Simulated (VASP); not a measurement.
A run of VASP 6.6.1 is set up as follows.

INCAR

```
PREC     = Normal         # precision mode
ENCUT    = 520            # plane-wave cutoff, eV
EDIFF    = 1E-5           # SCF threshold, eV
ISMEAR   = 0              # smearing method
SIGMA    = 0.15           # smearing width, eV
LREAL    = Auto         
LASPH    = True           # aspherical terms in the spheres
NELM     = 80             # most SCF steps
ALGO     = Fast           # electronic algorithm
ISIF     = 2              # what is computed and relaxed
LWAVE    = False          # write WAVECAR
LCHARG   = False          # write CHGCAR
GGA      = PE             # functional
NBANDS   = 59             # bands
```

KPOINTS

```
Automatic mesh
0
Gamma
  7 7 3
```

The input POSCAR:

```
Lu3AlN4
1.0
    3.3161200000      0.0000000000      0.0000000000
    0.0000000000      3.3161200000      0.0000000000
    0.0000000000      0.0000000000      9.1785000000
Lu Al N
3 1 4
Direct
    0.5000000000      0.5000000000      0.7630640000
    0.0000000000      0.0000000000      0.5000000000
    0.5000000000      0.5000000000      0.2369360000
    0.0000000000      0.0000000000      0.0000000000
    0.0000000000      0.0000000000      0.2302990000
    0.5000000000      0.5000000000      0.0000000000
    0.0000000000      0.0000000000      0.7697010000
    0.5000000000      0.5000000000      0.5000000000
```

Potentials or basis: VASP PAW PBE potentials, release 64 (Lu, Al, N).

Launch:

```sh
$ cat potpaw_PBE.64/Lu/POTCAR potpaw_PBE.64/Al/POTCAR potpaw_PBE.64/N/POTCAR > POTCAR
$ mpirun -np 1 vasp_std > vasp.out
```

Task: What does it give for the band gap on the k mesh?

Result: 0.10 eV, direct.

Task: What does it give for the pressure?

Result: 0.0 GPa.

Task: What does it give for the largest force?

Result: 0.012 eV/Å.

Forces on the atoms (eV/Å):
```
Lu   0.000  0.000 -0.012
Lu   0.000  0.000  0.000
Lu   0.000  0.000  0.012
Al   0.000  0.000  0.000
N    0.000  0.000 -0.011
N    0.000  0.000  0.000
N    0.000  0.000  0.011
N    0.000  0.000  0.000
```

Caveat: spin-orbit coupling is left out, which moves the levels of the heavy elements; an odd mesh through Γ misses points on the zone boundary, where band edges often lie.

The PBE single point behind this (8 atoms in its input) needed 4.9 min of wall time on one MPI rank of Intel Xeon Platinum 8488C (Sapphire Rapids). The host was shared with other jobs.

Refining the calculation:

There is a warning in the output of the VASP run above:

```
You have a (more or less) 'small supercell' and for smaller cells
it is recommended to use the reciprocal-space projection scheme!
The real-space optimization is not efficient for small cells and it
is also less accurate ...
Therefore, set LREAL=.FALSE. in the INCAR file.
```

LREAL = Auto evaluates the projectors on a real-space grid. That approximation is meant to save time in large cells, and LREAL = .FALSE. avoids its error.

The run was repeated with this line in the INCAR, and nothing else changed:

```
LREAL = .FALSE.
```

The warning no longer appears.

|  | first run | second run |
| --- | --- | --- |
| pressure (GPa) | -0.01 | -0.65 |
| gap on the k mesh (eV) | 0.10 | 0.10 |
| largest force on an atom (eV/Å) | 0.012 | 0.013 |

With the change the pressure falls by 0.64 GPa. As far as this setting goes, the second run's values are the better ones. The other settings and the input cell are as before, and weren't tested.

Both runs used VASP 6.6.1, the later one in a build with local bug fixes that don't change this comparison. The second took 216 s on one core of an Intel Xeon 6975P-C, on a shared host.
